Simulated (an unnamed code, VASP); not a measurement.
**Two plane-wave programs on Os**

```xyz
4
Lattice="2.5528 -1.6872 0.0000 2.5528 1.6872 0.0000 0.0000 0.0000 6.8825" Properties=species:S:1:pos:R:3 pbc="T T T"
Os    2.5528   -1.1810    0.8052
Os    2.5528   -0.5062    4.2465
Os    2.5528    1.1810    6.0772
Os    2.5528    0.5062    2.6360
```

Alike in both runs: task relaxation of cell and atoms; functional PBE; k mesh 6 × 6 × 4; occupations gaussian, width 0.1 eV; no spin polarisation.

|  | VASP | unnamed code |
| --- | --- | --- |
| version | VASP 6.6.1 | unnamed code |
| potentials or method | VASP PAW PBE potentials, release 64 (Os), cutoff 600 eV | scalar-relativistic, plane waves, PAW |
| valence electrons in the cell | 32 | 64 |

VASP gave:

* gap on the k mesh at the Fermi level, each at its own relaxed structure (eV): none
* relaxed volume (Å³/atom): 14.35
* relaxed length of the cell vector where the two differ most in proportion (Å): 7.661

**Question.** What did the unnamed code give for the same quantities?

**Answer.** gap on the k mesh at the Fermi level, each at its own relaxed structure (eV): none; relaxed volume (Å³/atom): 14.35; relaxed length of the cell vector where the two differ most in proportion (Å): 7.655.

A gap of «none» marks a metal or a gap that the smearing closes. VASP's potentials hold 32 valence electrons a cell and the unnamed code's 64, so a difference there can come from the potentials and not from the codes.

The k mesh is coarse, so the values compare programs but aren't converged. Neither program's run includes spin-orbit coupling. Noted on VASP's run: too few bands were computed for a metal, which may touch its energy and stress.

Checking the settings:

The output of the VASP run above holds a warning:

```
Your highest band is occupied at some k-points! Unless you are
performing a calculation for an insulator or semiconductor, without
unoccupied bands, you have included TOO FEW BANDS!! Please increase
the parameter NBANDS in file INCAR to ensure that the highest band
is unoccupied at all k-points. It is always recommended to include
a few unoccupied bands to accelerate the convergence of
molecular-dynamics runs (even for insulators or semiconductors),
since the presence of unoccupied bands improves wavefunction
prediction and helps to suppress 'band-crossings'.
```

With 20 bands the highest one wasn't always empty. A run without an empty band can't tell whether further states should be occupied, and if they should, its results are off.

So the calculation was run again with this line in the INCAR, all else as before:

```
NBANDS = 28
```

The warning no longer appears.

|  | first run | second run |
| --- | --- | --- |
| relaxed volume per atom (Å³) | 14.35 | 14.35 |
| relaxed length of the third cell vector (Å) | 7.661 | 7.661 |

Here the values hardly move, which could only be known by checking.

Both runs used VASP 6.6.1, the later one in a build with local bug fixes.
